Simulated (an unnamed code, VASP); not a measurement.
Mg2ZnO3: VASP beside the unnamed code

File INCAR:

```
PREC = Accurate ; ENCUT = 600
EDIFF = 1E-6 ; ISMEAR = 0
SIGMA = 0.01 ; LREAL = F
LASPH = T ; NELM = 200
ALGO = Normal ; ISIF = 2
LWAVE = F ; LCHARG = F
LDAU = T ; LDAUTYPE = 2
LDAUL = -1 2 -1 ; LDAUU = 0 6 0
LDAUJ = 0 0 0 ; LDAUPRINT = 1
GGA = PS ; IVDW = 13
NBANDS = 34 ; GGA_COMPAT = F
```

The input KPOINTS:

```
regular mesh
0
Gamma
  7 7 3
```

POSCAR

```
Mg2ZnO3
1.0
    3.0329985900      0.0000000000      0.0000000000
   -1.5164993000      2.6266538300      0.0000000000
    0.0000000000      0.0000000000      7.4033160000
Mg Zn O
2 1 3
Direct
    0.3333333291      0.6666666692      0.6657999996
    0.6666666709      0.3333333308      0.3342000004
    0.0000000000      0.0000000000      0.0000000000
    0.3333333291      0.6666666692      0.1726189994
    0.6666666709      0.3333333308      0.8273810006
    0.0000000000      0.0000000000      0.5000000000
```

Input for the unnamed code:

```yaml
crystal:
  lattice:
    - [3.03299859, 0.0, 0.0]
    - [-1.5164993, 2.62665383, 0.0]
    - [0.0, 0.0, 7.403316]
  atoms:
    - { symbol: Mg, position: [0.33333332910726315, 0.6666666692047502, 0.665799999621791] }
    - { symbol: Mg, position: [0.6666666708927368, 0.33333333079524985, 0.33420000037820885] }
    - { symbol: Zn, position: [0.0, 0.0, 0.0] }
    - { symbol: O, position: [0.33333332910726315, 0.6666666692047502, 0.17261899937811648] }
    - { symbol: O, position: [0.6666666708927368, 0.33333333079524985, 0.8273810006218835] }
    - { symbol: O, position: [0.0, 0.0, 0.5] }
kpoints:
  mp_grid:
    grid: [7, 7, 3]
hamiltonian:
  xc: pbesol
  dispersion: d4
  hubbard:
    - { species: Zn, l: d, u_eff: 6.0 }
scf:
  occupations:
    method: fixed
output:
  eigenvalues: true
```

Alike in both runs: task single point; functional PBEsol; dispersion D4; k mesh 7 × 7 × 3; no spin polarisation; Hubbard terms Zn d U = 6.0 eV.

|  | VASP | unnamed code |
| --- | --- | --- |
| version | VASP 6.6.1 | unnamed code |
| potentials or method | VASP PAW PBE potentials, release 64 (Mg_sv, Zn, O) | plane waves, PAW |
| plane-wave cutoff (eV) | 600 | 420 |
| occupations | gaussian, width 0.01 eV | fixed |
| valence electrons in the cell | 50 | 50 |

The unnamed code gave:

- gap on the k mesh at the Fermi level (eV): 3.02

Question: Estimate VASP's values.

Answer: gap on the k mesh at the Fermi level (eV): 3.14.

VASP's potentials were made for PBE, not for PBEsol. The programs project onto different local orbitals, so the same U acts differently, and such runs can settle in different states.

Noted on VASP's run: the cutoff is short for stress, so the pressure is rough.

A second look at the settings:

A setting needs another look in the VASP run above. ENCUT = 600 eV leaves little margin over the default cutoff (ENMAX) of the Mg_sv potential. An incomplete basis shows most in the stress, where it acts as a false pressure (Pulay stress), and so also in a relaxed cell. The usual choice for stresses is about 1.3 times the largest ENMAX.

The run was repeated with this line in the INCAR, all else as before:

```
ENCUT = 650
```

|  | first run | second run |
| --- | --- | --- |
| pressure (GPa) | -11.47 | -11.72 |
| gap on the k mesh (eV) | 3.14 | 3.14 |

With the change the pressure falls by 0.25 GPa. As far as this setting goes, the second run's values are the better ones. The other settings and the input cell are as before, and weren't tested.

Both runs used VASP 6.6.1, the later one in a build with local bug fixes that don't change this comparison.

The VASP run was launched with:

```sh
cat potpaw_PBE.64/Mg_sv/POTCAR potpaw_PBE.64/Zn/POTCAR potpaw_PBE.64/O/POTCAR > POTCAR
mpirun -np 1 vasp_std > vasp.out
```
